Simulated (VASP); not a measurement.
Input of a VASP 6.6.1 run:

INCAR

```
PREC = Accurate
ENCUT = 500
EDIFF = 1E-7
ISMEAR = 0
SIGMA = 0.1
LREAL = False
LASPH = True
NELM = 120
ALGO = Normal
ISIF = 3
LWAVE = False
LCHARG = False
GGA = PE
IBRION = 2
NSW = 90
EDIFFG = -0.04
GGA_COMPAT = False
NELMIN = 4
```

KPOINTS

```
Automatic mesh
0
Gamma
  6 6 2
```

The input POSCAR:

```
Si3Ge
1.0
    2.7118090200      0.0000000000      0.0000000000
   -1.3559045100      2.3484955000      0.0000000000
    0.0000000000      0.0000000000     10.1861852600
Si Ge
3 1
Direct
    0.0000000000      0.0000000000      0.0000000000
    0.0000000000      0.0000000000      0.2500000000
    0.0000000000      0.0000000000      0.7500000000
    0.0000000000      0.0000000000      0.5000000000
```

Potentials or basis: VASP PAW PBE potentials, release 64 (Si, Ge_d).

The run is started by

```console
$ cat potpaw_PBE.64/Si/POTCAR potpaw_PBE.64/Ge_d/POTCAR > POTCAR
$ mpirun -np 1 vasp_std > vasp.out
```

Task: What does it give for the relaxed cell?

Result: a = 2.652 Å, b = 2.652 Å, c = 10.688 Å, α = 90.00°, β = 90.00°, γ = 120.00°.

Task: What does it give for the space group after relaxing (to 0.1 Å)?

Result: P6/mmm (No. 191).

Task: Predict the relaxed volume.

Result: 16.28 Å³/atom.

Stress tensor (GPa, compression positive):
```
-0.20  0.00  0.00
 0.00 -0.20  0.00
 0.00  0.00  0.15
```

Caveat: the k points lie up to 0.46 Å⁻¹ apart in the final cell; the highest band isn't always empty, so the run may have too few bands.

The PBE cell relaxation behind this (4 atoms in its input) needed 2.6 min of wall time on one MPI rank of Intel Xeon 8259CL. The host was shared with other jobs.

Refining the calculation:

There is a warning in the output of the VASP run above:

```
Your highest band is occupied at some k-points! Unless you are
performing a calculation for an insulator or semiconductor, without
unoccupied bands, you have included TOO FEW BANDS!! Please increase
the parameter NBANDS in file INCAR to ensure that the highest band
is unoccupied at all k-points. It is always recommended to include
a few unoccupied bands to accelerate the convergence of
molecular-dynamics runs (even for insulators or semiconductors),
since the presence of unoccupied bands improves wavefunction
prediction and helps to suppress 'band-crossings'.
```

With 17 bands the highest one wasn't always empty. A run without an empty band can't tell whether further states should be occupied, and if they should, its results are off.

The run was repeated with this line in the INCAR, and nothing else changed:

```
NBANDS = 24
```

The warning no longer appears.

|  | first run | second run |
| --- | --- | --- |
| energy per atom, σ → 0 (eV) | -4.8325 | -4.8389 |
| relaxed volume per atom (Å³) | 16.28 | 16.46 |
| relaxed length of the first cell vector (Å) | 2.652 | 2.663 |
| relaxed length of the third cell vector (Å) | 10.688 | 10.720 |

With the change the energy per atom falls by 0.0064 eV and the relaxed volume per atom grows by 0.18 Å³ (1.1 %). A relaxation stops anywhere within its force threshold, so in a soft cell part of that change may come from there. As far as this setting goes, the second run's values are the better ones. But the second run ends far from its input cell, whose plane waves it kept, so it should be relaxed again from there. The other settings and the input cell are as before, and weren't tested.

Both runs used VASP 6.6.1, the later one in a build with local bug fixes that don't change this comparison. The second took 86 s on one core of an Intel Xeon 6975P-C, on a shared host.
